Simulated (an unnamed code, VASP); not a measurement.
# Al (Aluminum): VASP beside the unnamed code, part 2 of 2

Wanted: the spread between two codes on one cell, functional and k mesh. The cell is taken from a series of runs on this material, whose earlier steps may have relaxed, scaled, displaced or heated it; both programs get it as it stands.

VASP 6.6.1 and the unnamed code.

So far: Starting point; VASP: elastic constants, LDA.

## 3. The unnamed code: elastic constants, LDA

Level of this step: the unnamed code beside VASP: Kohn-Sham DFT, plane waves, LDA (unnamed code).

The unnamed code runs on its default PAW (the set named soft_2) files.

The same cell, functional (in two slightly different forms), mesh and smearing now go to the unnamed code, which takes its cutoff from its data sets.

input.yaml reads:

```yaml
crystal:
  lattice:
    - [0.0, 2.024805, 2.024805]
    - [2.024805, 0.0, 2.024805]
    - [2.024805, 2.024805, 0.0]
  atoms:
    - { symbol: Al, position: [0.0, 0.0, 0.0] }
kpoints:
  mp_grid: { grid: [42, 42, 42] }
hamiltonian:
  xc: lda
scf:
  occupations: { method: methfessel_paxton, width: 0.25 }
output:
  forces: true
  stress: true
  eigenvalues: true
elastic:
  mode: relaxed_ion
  stencil: two_point
  amplitude: 0.01
```

Run with:

```sh
> dft run input.yaml --threads 12 --pin off --max-ram 8192MiB --backend cpu --events-out ev --progress --plain --runs-dir out
```

Numbers of over 12 decimals in the logs are rounded to 6 here.

Log:

```text
Engine: dft, x86_64-unknown-linux-gnu
Pseudopotentials: kind: paw
Pseudopotential: Al, paw, valence charge 3, recommended cutoff 420 eV (normal), Al.paw
Functional definition: SPW92
  exchange = slater_x
  correlation = pw_c
Crystal: 1 atoms, lattice volume = 16.603 Å³
Basis set: ecut = 420 eV, 331 PW (Γ)
Bands: 6, of which v1, the nominal top of the filled ones, is band 2 counted from 1 (1 counted from 0)
Symmetry: 48 space group operations
Space group: Fm-3m (ITA 225), of the structure as read, at distance tolerance 2.6e-5 Å
k-points: 1903 of 74088
Non-local potential: Al, projectors of the file, l = 0: 2, l = 1: 2, l = 2: 1
PAW form: soft (Blöchl's): semilocal exchange-correlation on the pseudo side does not see the compensation charge
PAW frozen core: Al, regenerated for the run's functional, and the local potential with it (the file was generated under x = pbe(κ = 0.804, μ = 0.219515), c = pbe(β = 0.066725))
PAW one-centre angular grid: Al, 110 points (default); XC on 64 Gauss nodes
Initial density: superposition of atomic densities (neutral atoms: chi_scale 0, normalization atom), corrected by the library's trained network
Initial wavefunctions: pseudopotential atomic-orbital guess
Functional: x = slater, c = lda
SCF iter   1: F=—  HF=-512.868912 eV  |F-HF|=—  |Δ(HF+E_count)|=         —  Δρ=3.30e-3  dr2=1.73e-3  ethr=1.77e-3  ⟨swp⟩=4.7  Hψ=93429  notcnv=0
preconditioner: auto → none  [metal: Δε(μ)=0.005 eV  Ē_g=13.048 eV  σ=0.250 eV  W_gap=0.02  n_scr=0 (ndim 8)  ℏωp=15.8 eV  f_vac=0.000  D(μ)=0.41/eV (n_scr^D=0)]
SCF iter   2: F=—  HF=-512.868329 eV  |F-HF|=—  |Δ(HF+E_count)|=   5.83e-4  S|Δr|=    0.00e0  Δρ=1.49e-3  dr2=3.42e-4  ethr=5.78e-5  ⟨swp⟩=1.0  Hψ=26642  notcnv=0
SCF iter   3: F=—  HF=-512.868196 eV  |F-HF|=—  |Δ(HF+E_count)|=   1.32e-4  S|Δr|=    0.00e0  Δρ=4.33e-5  dr2=1.49e-7  ethr=1.14e-5  ⟨swp⟩=1.9  Hψ=13091  notcnv=0
SCF iter   4: F=—  HF=-512.868197 eV  |F-HF|=—  |Δ(HF+E_count)|=   1.92e-7  S|Δr|=    0.00e0  Δρ=4.70e-6  dr2=2.37e-9  ethr=4.95e-9  ⟨swp⟩=1.2  Hψ=11312  notcnv=0
SCF iter   5: F=—  HF=-512.868197 eV  |F-HF|=—  |Δ(HF+E_count)|=  1.24e-10  S|Δr|=    0.00e0  Δρ=1.58e-7  dr2=1.97e-12  ethr=7.89e-11  ⟨swp⟩=2.0  Hψ=13661  notcnv=0
SCF iter   6: F=-512.868197 eV  HF=-512.868197 eV  |F-HF|=1.14e-13  |Δ(HF+E_count)|=    0.00e0  S|Δr|=    0.00e0  Δρ=2.10e-8  dr2=4.71e-14  ethr=1.00e-12  ⟨swp⟩=5.1  Hψ=35395  notcnv=0
SCF 1 converged in 6 iterations: F = -512.868197 eV  dr2 = 4.71e-14
  greatest PAW one-centre occupation: 0.458 electrons in one spin orbital (limit 2), on the Al atom at site 0 (counted from 0), in its partial waves of l = 0
Crystal: 1 atoms, lattice volume = 16.437 Å³
Symmetry: 16 space group operations
k-points: 5214 of 74088
Initial density: handed on by an earlier stage of this run
Initial wavefunctions: those handed on with the density
iter 1 solved again at ethr=4.98e-7 eV; its pass at ethr=3.10e-3 eV (dr2=1.49e-5 eV) is discarded
SCF iter   1: F=—  HF=-512.871545 eV  |F-HF|=—  |Δ(HF+E_count)|=         —  Δρ=3.24e-4  dr2=1.58e-5  ethr=4.98e-7  ⟨swp⟩=2.1  Hψ=290423  notcnv=0  defer=989
preconditioner: auto → none  [metal: Δε(μ)=0.002 eV  Ē_g=13.139 eV  σ=0.250 eV  W_gap=0.01  n_scr=0 (ndim 8)  ℏωp=15.9 eV  f_vac=0.000  D(μ)=0.41/eV (n_scr^D=0)]
SCF iter   2: F=—  HF=-512.871533 eV  |F-HF|=—  |Δ(HF+E_count)|=   1.16e-5  S|Δr|=    0.00e0  Δρ=1.56e-4  dr2=3.60e-6  ethr=4.98e-7  ⟨swp⟩=1.0  Hψ=29421  notcnv=0  defer=989
SCF iter   3: F=—  HF=-512.871530 eV  |F-HF|=—  |Δ(HF+E_count)|=   3.51e-6  S|Δr|=    0.00e0  Δρ=2.74e-6  dr2=7.73e-10  ethr=1.20e-7  ⟨swp⟩=1.0  Hψ=29421  notcnv=0  defer=989
[...]
SCF 2 converged in 5 iterations: F = -512.871529 eV  dr2 = 2.12e-14
Crystal: 1 atoms, lattice volume = 16.769 Å³
[...]
preconditioner: auto → none  [metal: Δε(μ)=0.001 eV  Ē_g=12.967 eV  σ=0.250 eV  W_gap=0.00  n_scr=0 (ndim 8)  ℏωp=15.7 eV  f_vac=0.000  D(μ)=0.41/eV (n_scr^D=0)]
[...]
SCF 3 converged in 4 iterations: F = -512.863877 eV  dr2 = 7.16e-14
Crystal: 1 atoms, lattice volume = 16.602 Å³
Symmetry: 8 space group operations
k-points: 9955 of 74088
[...]
preconditioner: auto → none  [metal: Δε(μ)=0.001 eV  Ē_g=13.053 eV  σ=0.250 eV  W_gap=0.00  n_scr=0 (ndim 8)  ℏωp=15.8 eV  f_vac=0.000  D(μ)=0.41/eV (n_scr^D=0)]
[...]
SCF iter   3: F=—  HF=-512.868065 eV  |F-HF|=—  |Δ(HF+E_count)|=   2.63e-6  S|Δr|=    0.00e0  Δρ=5.07e-6  dr2=1.70e-9  ethr=2.74e-7  ⟨swp⟩=1.0  Hψ=56358  notcnv=0  defer=2004
SCF iter   4: F=—  HF=-512.868064 eV  |F-HF|=—  |Δ(HF+E_count)|=   1.65e-7  S|Δr|=    0.00e0  Δρ=1.40e-6  dr2=1.83e-10  ethr=5.66e-11  ⟨swp⟩=2.0  Hψ=72340  notcnv=0  defer=2004
SCF iter   5: F=—  HF=-512.868064 eV  |F-HF|=—  |Δ(HF+E_count)|=  3.07e-11  S|Δr|=    0.00e0  Δρ=2.22e-7  dr2=8.07e-12  ethr=6.09e-12  ⟨swp⟩=1.7  Hψ=65662  notcnv=0  defer=2004
SCF iter   6: F=—  HF=-512.868064 eV  |F-HF|=—  |Δ(HF+E_count)|=  2.27e-12  S|Δr|=    0.00e0  Δρ=2.67e-8  dr2=1.10e-13  ethr=2.69e-13 (applied; sched 1.00e-12)  ⟨swp⟩=1.2  Hψ=58074  notcnv=0  defer=2107
SCF iter   7: F=-512.868064 eV  HF=-512.868064 eV  |F-HF|=0.00e0  |Δ(HF+E_count)|=  1.14e-13  S|Δr|=    0.00e0  Δρ=1.58e-9  dr2=3.98e-16  ethr=1.00e-12  ⟨swp⟩=3.0  Hψ=116945  notcnv=0
SCF 4 converged in 7 iterations: F = -512.868064 eV  dr2 = 3.98e-16
iter 1 solved again at ethr=2.18e-10 eV; its pass at ethr=3.10e-3 eV (dr2=6.54e-9 eV) is discarded
SCF iter   1: F=—  HF=-512.868064 eV  |F-HF|=—  |Δ(HF+E_count)|=         —  Δρ=7.27e-6  dr2=6.52e-9  ethr=2.18e-10  ⟨swp⟩=2.0  Hψ=550053  notcnv=0  defer=1646
preconditioner: auto → none  [metal: Δε(μ)=0.000 eV  Ē_g=13.053 eV  σ=0.250 eV  W_gap=0.00  n_scr=0 (ndim 8)  ℏωp=15.8 eV  f_vac=0.000  D(μ)=0.41/eV (n_scr^D=0)]
SCF iter   2: F=—  HF=-512.868064 eV  |F-HF|=—  |Δ(HF+E_count)|=   3.83e-9  S|Δr|=    0.00e0  Δρ=3.53e-6  dr2=1.48e-9  ethr=2.17e-10  ⟨swp⟩=1.0  Hψ=56249  notcnv=0  defer=1646
SCF iter   3: F=—  HF=-512.868064 eV  |F-HF|=—  |Δ(HF+E_count)|=   1.14e-9  S|Δr|=    0.00e0  Δρ=8.91e-8  dr2=6.74e-13  ethr=4.95e-11  ⟨swp⟩=1.0  Hψ=56249  notcnv=0  defer=1646
SCF iter   4: F=-512.868064 eV  HF=-512.868064 eV  |F-HF|=0.00e0  |Δ(HF+E_count)|=  3.41e-13  S|Δr|=    0.00e0  Δρ=1.05e-8  dr2=9.61e-15  ethr=1.00e-12  ⟨swp⟩=4.0  Hψ=133111  notcnv=0
SCF 5 converged in 4 iterations: F = -512.868064 eV  dr2 = 9.61e-15
SCF converged after 6 iterations
Stability not checked: this state was not tested for a lower state beside it, because cold or Methfessel-Paxton smearing, or corrected tetrahedra, fill the levels in a way that the test cannot read (fill_not_monotonic; see scf.lower_state_search)
Free energy (F): -512.868197 eV
Harris-Foulkes:  -512.868197 eV  (|F-HF|=1.14e-13)
Internal energy: -512.868114 eV  (E = F + TS)
E sigma→0 (E₀):  -512.868176 eV
Entropy (-TS):   -0.000082 eV (-0.082 meV/atom)
Fermi energy:    7.673694 eV
--- Per-component energies (eV) ---
  E_band       = 9.853347
  E_kinetic    = 22.740321
  E_local      = 9.168547  (includes V_loc(G=0)·N_el)
  E_nonlocal   = 10.938638
  E_hartree    = 0.099819
  E_xc         = -39.284898
  E_vxc        = -29.234078  (∫ρ·V_xc dr)
  E_paw        = -443.223202  (= ΣΔE_a)
  E_vpaw       = -3.959715  (= ΣTr[D̂ρ^β])
  E_aug_tail   = -0.000004  (compensation charges beyond the density's cutoff)
  E_ewald      = -73.363052
  E_core_change = 0.055717  (= ΣΔE_core)
  E_smearing   = -0.000082  (= −TS)
  E_closure    = -0.000000  (closes the sum)
  Σ components = -512.868197   (vs F -512.868197, Δ=0.00e0)
--- Forces (eV/Å), atoms counted from 1 ---
  atom   1  Al    -0.00000000     0.00000000     0.00000000
  max |Σ_I F_I| component: 6.16e-32 eV/Å
--- Stress (GPa, compression-positive) ---
       -3.709601      -0.000000      -0.000000
       -0.000000      -3.709601       0.000000
       -0.000000       0.000000      -3.709601
  P = ⅓ Tr σ = -3.7096 GPa (-37.096 kbar)
--- Band table (eV; the first three rows and the last of 1903) ---
  k-point 0: bands = ["-3.3808", "20.0983", "20.0983", "20.0983", "21.4864", "21.4864"]
  k-point 1: bands = ["-3.3655", "19.7001", "20.0262", "20.0262", "21.5815", "21.5815"]
  k-point 2: bands = ["-3.3196", "18.9104", "19.8523", "19.8523", "21.8237", "21.8237"]
  k-point 1902: bands = ["6.6652", "7.0578", "7.8440", "8.6856", "22.7135", "23.6122"]
--- Elastic constants: 2 strain directions × 2 members + reference (group order 48) ---
  dense FFT box of the reference and of every strained cell: 20×20×20
  strains applied: 11, 23; error gains: componentwise 1.00 (the most a stress slope's error grows in a printed constant), spectral 1.73 (1 for all six strains in a standard setting)
  C = ∂σ_k/∂η_j (tension-positive GPa; Voigt order 11 22 33 23 13 12):
        95.340     51.639     51.639     -0.000      0.000     -0.000
        51.639     95.340     51.639      0.000     -0.000      0.000
        51.639     51.639     95.340      0.000      0.000     -0.000
        -0.000      0.000      0.000     27.320      0.000     -0.000
        -0.000     -0.000      0.000     -0.000     27.320      0.000
         0.000     -0.000      0.000     -0.000     -0.000     27.320
  reference stress σ⁰ (GPa):      3.710      3.710      3.710     -0.000      0.000      0.000
  C* (energy form; C + prestress term) asymmetry max|C*_kj − C*_jk| = 3.553e-14 GPa — a small one proves nothing (zero by symmetry where the batch's group is 432, −43m or m−3m); a large one is finite-difference/SCF noise where every solve meets its electron count
  moduli (Voigt/Reuss/Hill, GPa): K = 66.21/66.21/66.21   G = 25.13/24.83/24.98   E = 66.57   ν = 0.332
  mechanically stable: yes (min eigenvalue of sym C = 27.32 GPa)
  strain η (Voigt 11):  stress-route row diagonal C_11 = 95.34 GPa, energy-path curvature d²(F+E_count+ΔE)/dδ²/Ω₀ = 95.13 GPa
         δ    σ_11 (GPa)             F (eV)   n_scf  n_hpsi   n_pw
    -1.000e-2       2.7087        -512.8715294       5  519270    332   relax 0 steps, max|allowed force component| 0.00e0 eV/Å
     1.000e-2       4.6155        -512.8638772       4  483392    342   relax 0 steps, max|allowed force component| 0.00e0 eV/Å
  strain η (Voigt 23):  stress-route row diagonal C_44 = 27.32 GPa, energy-path curvature d²(F+E_count+ΔE)/dδ²/Ω₀ = 25.49 GPa
         δ    σ_23 (GPa)             F (eV)   n_scf  n_hpsi   n_pw
    -1.000e-2      -0.2732        -512.8680644       7  1085367    335   relax 0 steps, max|allowed force component| 0.00e0 eV/Å
     1.000e-2       0.2732        -512.8680644       4  915118    335   relax 0 steps, max|allowed force component| 0.00e0 eV/Å
```

The job ended after 88 s (12 threads of Intel Xeon at 2.60GHz (Ice Lake), shared host; peak memory 1.8 GiB).

Reading the cycles: dr2 is the Hartree energy of the density residual (eV), the measure of convergence; HF is the Harris–Foulkes estimate of the energy, which meets the free energy F at convergence.

## 4. Differences

Known differences besides the potentials themselves: the two LDA forms differ slightly; the cutoff is 420 eV in the unnamed code and 500 eV in VASP; VASP's log shows a relativistic correction to its local exchange, the unnamed code's none; VASP takes each elastic constant from one size of strain, the unnamed code from those that its log lists. Total energies have different zeros and are not compared.

The two programs side by side:

```tsv
quantity	unnamed code	VASP	difference
C11 (GPa)	95.3	100.0	-4.66 %
C22 (GPa)	95.3	100.0	-4.66 %
C33 (GPa)	95.3	100.0	-4.66 %
C12 (GPa)	51.6	55.6	-7.19 %
C13 (GPa)	51.6	55.6	-7.19 %
C23 (GPa)	51.6	55.6	-7.19 %
C44 (GPa)	27.3	27.6	-1.05 %
C55 (GPa)	27.3	27.6	-1.05 %
C66 (GPa)	27.3	27.6	-1.05 %
```

## 5. What came out

```json
{
  "difference in C12 (elastic constants, LDA)": "-7.2 %"
}
```

What this shows: The difference in C12 is -7.2 % (elastic constants, LDA), beyond the 5 % picked in this series as the mark of a large difference. How closely two codes agree says nothing of how well the functional describes the real material.

## Correction: elastic constants of a cell under stress

This part doesn't show the input or log of the run discussed here.

The cell of VASP's elastic run of Al at LDA isn't at equilibrium: it stands at a pressure of -3.7 GPa. IBRION = 6 differentiates the stress times the volume, which gives the slope of stress against strain only at zero stress. Otherwise the constants that change the volume, C11 to C33, come out too low in a compressed cell and too high in a stretched one, each by about the size of the stress along its axis, and VASP doesn't warn of it.

The slopes can be measured directly. The cell is stretched and compressed by 1 % along x, y and z, the atoms are relaxed in each of the six cells, and the stresses are differenced. Six more cells at 0.5 % test the step. Changes to INCAR:

```diff
-ISIF = 3
+ISIF = 2
-IBRION = 6
+IBRION = 2
-NFREE = 2
-POTIM = 0.015
-NSW = 1
+NSW = 40
-KPAR = 2
+KPAR = 8
+EDIFFG = -0.002
```

KPAR shares the k points among the ranks. The first run was on 2 MPI ranks of Intel Xeon Platinum 8488C (Sapphire Rapids), shared host. The new runs used another build of VASP 6.6.1, on 8 MPI ranks of AMD EPYC (Zen 4) in a virtual machine, shared host. In GPa, with Cij and Cji averaged:

| constant | first run | from ±1 % | from ±0.5 % | unnamed code |
| --- | --- | --- | --- | --- |
| C11 | 100.0 | 96.1 | 95.8 | 95.3 |
| C12 | 55.6 | 52.1 | 52.2 | 51.6 |
| mean of the nine (Voigt bulk modulus) | 70.4 | 66.8 | 66.7 | 66.2 |

Halving the strain moves no constant by more than 0.3 GPa. On average the direct constants lie 3.7 GPa below the first ones, close to the 3.7 GPa expected from the pressure. The unnamed code's mean less VASP's goes from -4.2 to -0.5 GPa. The shear constants weren't repeated. Relaxing the cell to zero stress before an elastic run avoids the question.

[Lines on the potential files, build, host, timing and source positions are cut from VASP's logs without a mark.]

[Logs are printed without paths, hosts, clocks, repeated set-up lines and the standing remarks that a program may print on its own settings, such as how far it seeks lower states.]

[Hosts, paths, dates, database ids (printed as entryN), source tags and the programs' standing remarks are cut or masked in the printed files.]

[VASP runs that did not converge can be left out without a line of their own.]
